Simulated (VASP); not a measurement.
# CaF2 in VASP: notebook, part 2 of 2

VASP 6.6.1. Earlier steps stand in the parts before.

## (3) Single point, PBEsol

This run uses another cell than the first one.

Contents of INCAR:

```
SYSTEM = CaF2
  PREC = Accurate
  ENCUT = 520
  EDIFF = 1E-6
  ISMEAR = -1
  SIGMA = 0.1
  LREAL = .False.
  LASPH = .True.
  NELM = 120
  ALGO = Normal
  ISIF = 2
  LWAVE = .False.
  LCHARG = .False.
  LDIPOL = .True.
  IDIPOL = 3
  DIPOL = 0.5 0.5 0.492
  GGA = PS
  NBANDS = 33
  GGA_COMPAT = .False.
  NELMDL = -8
```

Contents of KPOINTS:

```
Automatic mesh
0
Gamma
  4 4 1
  0 0 0
```

Contents of POSCAR:

```
CaF2
1.0
    3.8622172388      0.0000000000      0.0000000000
    1.9311086194      3.3447782438      0.0000000000
    0.0000000000      0.0000000000     15.5186025480
Ca F
2 4
Direct
    0.0000000000      0.0000000000      0.3221939594
    0.3333333333      0.3333333333      0.5254008629
    0.3333333333      0.3333333333      0.3729956853
    0.0000000000      1.0000000000      0.4745991371
    0.6666666667      0.6666666667      0.5762025888
    0.3333333333      0.3333333333      0.6778060406
```

Potentials or basis: VASP PAW PBE potentials, release 64 (Ca_sv, F).

The run is started by

```
$ cat potpaw_PBE.64/Ca_sv/POTCAR potpaw_PBE.64/F/POTCAR > POTCAR
$ mpirun -np 1 vasp_std > vasp.out
```

OUTCAR:

```text
SYSTEM = CaF2
   PREC = Accurate
   ENCUT = 520
   EDIFF = 1E-6
   ISMEAR = -1
   LREAL = .False.
   LASPH = .True.
   NELM = 120
   ISIF = 2
   GGA = PS
   NELMDL = -8

 ion  position               nearest neighbor table
   1  0.000  0.000  0.322-   3 2.37   3 2.37   3 2.37   4 2.37
   2  0.333  0.333  0.525-   4 2.37   3 2.37   4 2.37   4 2.37   5 2.37   5 2.37   5 2.37   6 2.37

   3  0.333  0.333  0.373-   2 2.37   1 2.37   1 2.37   1 2.37
   4  0.000  0.000  0.475-   2 2.37   2 2.37   2 2.37   1 2.37
   5  0.667  0.667  0.576-   2 2.37   2 2.37   2 2.37
   6  0.333  0.333  0.678-   2 2.37

  LATTYP: Found a hexagonal cell.
 ALAT       =     3.8622172389
 C/A-ratio  =     4.0180553263

  Lattice vectors:

 A1 = (  -1.9311086194,  -3.3447782438,   0.0000000000)
 A2 = (   3.8622172388,   0.0000000000,   0.0000000000)
 A3 = (   0.0000000000,   0.0000000000,  15.5186025480)

Analysis of symmetry for initial positions (statically):
=====================================================================
 Subroutine PRICEL returns:
 Original cell was already a primitive cell.

 Routine SETGRP: Setting up the symmetry group for a
 hexagonal supercell.

 Subroutine GETGRP returns: Found  6 space group operations
 (whereof  6 operations were pure point group operations)
 out of a pool of 24 trial point group operations.

The static configuration has the point symmetry C_3v.

Analysis of symmetry for dynamics (positions and initial velocities):
=====================================================================
 Subroutine PRICEL returns:
 Original cell was already a primitive cell.

 Routine SETGRP: Setting up the symmetry group for a
 hexagonal supercell.

 Subroutine GETGRP returns: Found  6 space group operations
 (whereof  6 operations were pure point group operations)
 out of a pool of 24 trial point group operations.

The dynamic configuration has the point symmetry C_3v.

 Subroutine INISYM returns: Found  6 space group operations
 (whereof  6 operations are pure point group operations),
 and found     1 'primitive' translations

----------------------------------------------------------------------------------------

                                     Primitive cell

  volume of cell :     200.4733

  direct lattice vectors                    reciprocal lattice vectors
     3.862217239  0.000000000  0.000000000     0.258918631 -0.149486741  0.000000000
     1.931108619  3.344778244  0.000000000     0.000000000  0.298973483  0.000000000
     0.000000000  0.000000000 15.518602548     0.000000000  0.000000000  0.064438792

  length of vectors
     3.862217239  3.862217239 15.518602548     0.298973483  0.298973483  0.064438792

  position of ions in fractional coordinates (direct lattice)
     0.000000000  0.000000000  0.322193959
     0.333333333  0.333333333  0.525400863
     0.333333333  0.333333333  0.372995685
     0.000000000  0.000000000  0.474599137
     0.666666667  0.666666667  0.576202589
     0.333333333  0.333333333  0.677806041
[... 32 lines left out ...]
 ===========================================

 Found      4 irreducible k-points:

 Following reciprocal coordinates:
            Coordinates               Weight
  0.000000  0.000000  0.000000      1.000000
  0.250000  0.000000  0.000000      6.000000
  0.500000  0.000000  0.000000      3.000000
  0.500000  0.250000  0.000000      6.000000
   k-points           NKPTS =      4   k-points in BZ     NKDIM =      4   number of bands    NBANDS=     33
   number of dos      NEDOS =    301   number of ions     NIONS =      6
   total plane-waves  NPLWV = 108000
   dimension x,y,z NGX =    30 NGY =   30 NGZ =  120
   dimension x,y,z NGXF=    60 NGYF=   60 NGZF=  240
   ions per type =               2   4
   NGX,Y,Z   is equivalent  to a cutoff of  12.91, 12.91, 12.86 a.u.
   NGXF,Y,Z  is equivalent  to a cutoff of  25.83, 25.83, 25.71 a.u.
 SYSTEM =  CaF2
   PREC   = accura    normal or accurate (medium, high low for compatibility)
   ISTART =      0    job   : 0-new  1-cont  2-samecut
   ICHARG =      2    charge: 1-file 2-atom 10-const
   ISPIN  =      1    spin polarized calculation?
   LNONCOLLINEAR =      F non collinear calculations
   LSORBIT =      F    spin-orbit coupling
   LASPH  =      T    aspherical Exc in radial PAW
   ENCUT  =  520.0 eV  38.22 Ry    6.18 a.u.   7.18  7.18 28.85*2*pi/ulx,y,z
   NELM   =    120;   NELMIN=  2; NELMDL= -8     # of ELM steps
   EDIFF  = 0.1E-05   stopping-criterion for ELM
   LREAL  =      F    real-space projection
   EDIFFG = 0.1E-04   stopping-criterion for IOM
   NSW    =      0    number of steps for IOM
   IBRION =     -1    ionic relax: 0-MD 1-quasi-New 2-CG
   NFREE  =      0    steps in history (QN), initial steepest desc. (CG)
   ISIF   =      2    stress and relaxation
   ISYM   =      2    0-nonsym 1-usesym 2-fastsym
   POTIM  = 0.5000    time-step for ionic-motion
   TEBEG  =    0.0;   TEEND  =   0.0 temperature during run
   PSTRESS=    0.0 pullay stress
   NELECT =      48.0000    total number of electrons
   NUPDOWN=      -1.0000    fix difference up-down
   EMIN   =  10.00;   EMAX   =-10.00  energy-range for DOS
   EFERMI =   0.00;   METHOD = LEGACY
   ISMEAR =    -1;   SIGMA  =   0.10  broadening in eV -4-tet -1-fermi 0-gaus
   EFERMI_NEDOS =   21; number of points for ismear=-14 and -15
   IALGO  =     38    algorithm
   IMIX   =      4    mixing-type and parameters
     AMIX     =   0.40;   BMIX     =  1.00
     AMIX_MAG =   1.60;   BMIX_MAG =  1.00
  volume/ion in A,a.u.               =      33.41       225.48
  Fermi-wavevector in a.u.,A,eV,Ry     =   1.016568  1.921035 14.060399  1.033410
  Thomas-Fermi vector in A             =   2.149919
   LORBIT       =      0    0 simple, 1 ext, 2 COOP (PROOUT), +10 PAW based schemes
   GGA     = PS    functional components
   LHFCALC =     F    Hartree Fock is set to
   AEXX    =    0.0000 exact exchange contribution
   IVDW    =     0    specifies the selected vdW correction
   LEPSILON=     F    determine dielectric tensor
   LRPA    =     F    only Hartree local field effects (RPA)
 non-spin polarized calculation
  energy-cutoff  :      520.00
  volume of cell :      200.47
 maximum number of plane-waves:      5423
 NGX is ok and might be reduce to    30
   NGX = 15   NGY = 15   NGZ = 57

 number of electron      47.9999973 magnetization

 dipolmoment           0.000000      0.000000      0.498030 electrons x Angstroem

 Free energy of the ion-electron system (eV)
  ---------------------------------------------------
  ext. energy  EPLUGINS =         0.00000000
  ---------------------------------------------------
  free energy    TOTEN  =       -28.54629522 eV

  energy without entropy =      -28.30427296  energy(sigma->0) =      -28.42528409

 E-fermi :  -3.6142     XC(G=0):  -5.3026

 val. band max:       -3.7406375106   @ k =   0.5000   0.0000   0.0000
 cond. band min:      -2.8836963953   @ k =   0.5000   0.2500   0.0000
 fundamental gap:      0.8569411153
 Fermi energy:        -3.6141700230

 k-point     1 :       0.0000    0.0000    0.0000
  band No.  band energies     occupation
      1     -45.5951      2.00000
      2     -41.0925      2.00000
      3     -28.4861      2.00000
      4     -26.6826      2.00000
      5     -26.6465      2.00000
      6     -26.6465      2.00000
[... 133 lines left out ...]
     32       2.7194      0.00000
     33       3.2425      0.00000

------------------------ aborting loop because EDIFF is reached ----------------------------------------

 vacuum level on the upper side and lower side of the slab       (xc-potential included)         2.782        -4.297

  FORCE on cell =-STRESS in cart. coord.  units (eV):
  Direction    XX          YY          ZZ          XY          YZ          ZX
  --------------------------------------------------------------------------------------
  -------------------------------------------------------------------------------------
  Total       -0.9487586     -0.9487586     -3.5099107      0.0000000     -0.0000000     -0.0000000
  in kB       -7.5824520     -7.5824520    -28.0511077      0.0000000     -0.0000000     -0.0000000
  external PRESSURE =     -14.4053372 kB  Pullay stress =       0.0000000 kB

 VOLUME and BASIS-vectors are now :
 -----------------------------------------------------------------------------
  energy-cutoff  :      520.00
  volume of cell :      200.47
      direct lattice vectors                 reciprocal lattice vectors
     3.862217239  0.000000000  0.000000000     0.258918631 -0.149486741  0.000000000
     1.931108619  3.344778244  0.000000000     0.000000000  0.298973483  0.000000000
     0.000000000  0.000000000 15.518602548     0.000000000  0.000000000  0.064438792

 POSITION                                       TOTAL-FORCE (eV/Angst)
 -----------------------------------------------------------------------------------
      0.00000      0.00000      5.00000         0.000000      0.000000      1.853708
      1.93111      1.11493      8.15349         0.000000     -0.000000      3.321568
      1.93111      1.11493      5.78837        -0.000000     -0.000000     -1.444454
      0.00000      0.00000      7.36512         0.000000      0.000000     -1.812628
      3.86222      2.22985      8.94186        -0.000000      0.000000     -1.331275
      1.93111      1.11493     10.51860         0.000000      0.000000     -0.586920
 -----------------------------------------------------------------------------------
    total drift:                                0.000001      0.000000      0.002401

  FREE ENERGIE OF THE ION-ELECTRON SYSTEM (eV)
  ---------------------------------------------------
  free  energy   TOTEN  =       -28.5462952199 eV

  energy  without entropy=      -28.3042729630  energy(sigma->0) =      -28.42528409

 vacuum level on the upper side and lower side of the slab         6.710        -0.606
```

Run time: 75 s. Hardware: 1 thread of Intel Xeon 8481C, shared host; peak memory 0.31 GiB.

Results:

```yaml
Free_energy: -28.5463 eV
Largest_force: 3.322 eV/Å
Band_gap_on_the_k_mesh: zero (bands 24 and 25 overlap by 0.04 eV)
```

Forces on the atoms (eV/Å):
```
Ca   0.000  0.000  1.854
Ca   0.000  0.000  3.322
F    0.000  0.000 -1.444
F    0.000  0.000 -1.813
F    0.000  0.000 -1.331
F    0.000  0.000 -0.587
```

Levels at points of the mesh, in eV from the Fermi level:
```tsv
k point	band 20	band 21	band 22	band 23	band 24	band 25	band 26	band 27	band 28	band 29
(0.00, 0.00, 0.00)	-1.50	-1.46	-0.93	-0.38	-0.16	-0.16	1.91	3.16	3.16	4.01
(0.50, 0.00, 0.00)	-1.62	-1.36	-0.34	-0.19	-0.13	0.86	1.76	2.97	3.49	4.17
```

Caveat: the k points lie up to 0.47 Å⁻¹ apart; the PAW data sets were made with another functional, which shifts forces and pressure a little.

## (4) Single point, PBEsol

This run uses another cell than the first one.

Contents of INCAR:

```
SYSTEM = CaF2
PREC = Accurate
ENCUT = 520
EDIFF = 1E-6
ISMEAR = -1
SIGMA = 0.1
LREAL = .FALSE.
LASPH = .TRUE.
NELM = 120
ALGO = Normal
ISIF = 2
LWAVE = .FALSE.
LCHARG = .FALSE.
LDIPOL = .TRUE.
IDIPOL = 3
DIPOL = 0.5 0.5 0.490
GGA = PS
NBANDS = 33
GGA_COMPAT = .FALSE.
NELMDL = -8
```

Contents of KPOINTS:

```
Automatic mesh
0
G
  4 4 1
  0 0 0
```

Contents of POSCAR:

```
CaF2
1.0
    3.8622172388      0.0000000000      0.0000000000
    1.9311086194      3.3447782438      0.0000000000
    0.0000000000      0.0000000000     13.5186025480
Ca F
2 4
Direct
    0.0000000000      0.0000000000      0.2958885718
    0.3333333333      0.3333333333      0.5291587755
    0.3333333333      0.3333333333      0.3542061227
    0.0000000000      1.0000000000      0.4708412245
    0.6666666667      0.6666666667      0.5874763264
    0.3333333333      0.3333333333      0.7041114282
```

The run is started by

```
$ cat potpaw_PBE.64/Ca_sv/POTCAR potpaw_PBE.64/F/POTCAR > POTCAR
$ mpirun -np 1 vasp_std > vasp.out
```

Run time: 40 s. Hardware: 1 thread of Intel Xeon 8481C, shared host; peak memory 0.29 GiB.

It converged, with:

- Free energy: -28.5386 eV
- Largest force: 3.314 eV/Å
- Band gap on the k mesh: zero (bands 24 and 25 overlap by 0.04 eV)

Forces on the atoms (eV/Å):
```
Ca   0.000  0.000  1.862
Ca   0.000  0.000  3.314
F    0.000  0.000 -1.444
F    0.000  0.000 -1.812
F    0.000  0.000 -1.332
F    0.000  0.000 -0.589
```

Levels at points of the mesh, in eV from the Fermi level:
```
           k point  band 22  band 23  band 24  band 25  band 26  band 27
(0.00, 0.00, 0.00)    -0.93    -0.38    -0.16    -0.16     1.96     3.16
(0.50, 0.00, 0.00)    -0.34    -0.19    -0.13     0.86     1.76     2.98
```

Caveat: the k points lie up to 0.47 Å⁻¹ apart; the PAW data sets were made with another functional, which shifts forces and pressure a little.

## (5) Single point, PBEsol

This run uses another cell than the first one.

Contents of INCAR:

```
PREC = Accurate
ENCUT = 520
EDIFF = 1E-6
ISMEAR = -1
SIGMA = 0.1
LREAL = False
LASPH = True
NELM = 120
ALGO = Normal
ISIF = 2
LWAVE = False
LCHARG = False
LDIPOL = True
IDIPOL = 3
DIPOL = 0.5 0.5 0.493
GGA = PS
NBANDS = 33
GGA_COMPAT = False
NELMDL = -8
```

Contents of KPOINTS:

```
regular mesh
0
Gamma
  4 4 1
```

Contents of POSCAR:

```
CaF2
1.0
    3.8622172388      0.0000000000      0.0000000000
    1.9311086194      3.3447782438      0.0000000000
    0.0000000000      0.0000000000     18.5186025480
Ca F
2 4
Direct
    0.0000000000      0.0000000000      0.3509984073
    0.3333333333      0.3333333333      0.5212859418
    0.3333333333      0.3333333333      0.3935702909
    0.0000000000      1.0000000000      0.4787140582
    0.6666666667      0.6666666667      0.5638578254
    0.3333333333      0.3333333333      0.6490015927
```

The run is started by

```
$ cat potpaw_PBE.64/Ca_sv/POTCAR potpaw_PBE.64/F/POTCAR > POTCAR
$ mpirun -np 1 vasp_std > vasp.out
```

It took 58 s on 1 thread of Intel Xeon 8481C, shared host; peak memory 0.34 GiB.

The run converged. Its results:

- Free energy: -28.5471 eV
- Largest force: 3.323 eV/Å
- Band gap on the k mesh: zero (bands 24 and 25 overlap by 0.04 eV)

Forces on the atoms (eV/Å):
```
Ca   0.000  0.000  1.854
Ca   0.000  0.000  3.323
F    0.000  0.000 -1.443
F    0.000  0.000 -1.813
F    0.000  0.000 -1.333
F    0.000  0.000 -0.589
```

Levels at points of the mesh, in eV from the Fermi level:
```
           k point  band 20  band 21  band 22  band 23  band 24  band 25  band 26  band 27  band 28  band 29
(0.00, 0.00, 0.00)    -1.50    -1.46    -0.93    -0.38    -0.16    -0.16     1.89     3.15     3.15     4.00
(0.50, 0.00, 0.00)    -1.62    -1.36    -0.34    -0.19    -0.13     0.86     1.76     2.97     3.49     4.17
```

Caveat: the k points lie up to 0.47 Å⁻¹ apart; the PAW data sets were made with another functional, which shifts forces and pressure a little.

## (6) Summary

| cell | gap on the mesh (eV) | largest force (eV/Å) |
| --- | --- | --- |
| a = 3.862, b = 3.862, c = 11.519 Å, angles 90.0, 90.0, 60.0°, 6 atoms | none | 3.27 |
| a = 3.862, b = 3.862, c = 15.519 Å, angles 90.0, 90.0, 60.0°, 6 atoms | none | 3.32 |
| a = 3.862, b = 3.862, c = 13.519 Å, angles 90.0, 90.0, 60.0°, 6 atoms | none | 3.31 |
| a = 3.862, b = 3.862, c = 18.519 Å, angles 90.0, 90.0, 60.0°, 6 atoms | none | 3.32 |

Alike in all rows: task single point; level PBEsol; potentials or basis VASP PAW PBE potentials, release 64 (Ca_sv, F); no spin polarisation; k mesh 4 × 4 × 1; cutoff (eV) 520; smearing fermi-dirac 0.1 eV.

Caveats: all runs use coarse meshes; the PAW data sets were made with another functional, which shifts forces and pressure a little.

Absolute energies hang on the potentials; compare differences alone.

The gap in the log of VASP goes by the Fermi energy; the results here count the filled bands.

Checking the settings:

There is a warning in the output of one of the VASP runs behind these results (CaF2, PBEsol, 4×4×1 mesh; its input isn't in this part, but step 6 uses its results):

```
The minimum charge density times volume of the cell along the axis
of the dipole correction is larger 1E-1, which could mean that your
workfunction is not accurate as there is no field free region in
your cell. Please consider either increasing the size of your cell
along the dipole correction (vacuum dimension) or perhaps
increasing the precision of your calculation.
```

The vacuum is too thin. The density hasn't died away where the dipole correction puts its step in the potential, so the correction isn't reliable.

The run was repeated with 8 Å more vacuum, the slab at the cell's centre, and this line in the INCAR, and nothing else changed:

```
DIPOL = 0.5 0.5 0.5
```

The warning no longer appears.

|  | first run | second run |
| --- | --- | --- |
| dipole moment along the normal (e·Å) | 0.567 | 0.495 |
| energy per atom, σ → 0 (eV) | -4.7252 | -4.7377 |
| largest force on an atom, counting any that are held fixed (eV/Å) | 3.267 | 3.323 |

With the change the dipole moment falls by 0.072 e·Å and the energy per atom falls by 0.0125 eV. As far as this setting goes, the second run's values are the better ones. The other settings are as before, and weren't tested. A separate warning, that VASP found no points to average the vacuum level over, does appear in that run's output, so the level should be checked against the potential. The second run is a new one, and none of those above.

Both runs used VASP 6.6.1, the later one in a build with local bug fixes that don't change this comparison. The second took 58 s on one core of an Intel Xeon 6975P-C, on a shared host.
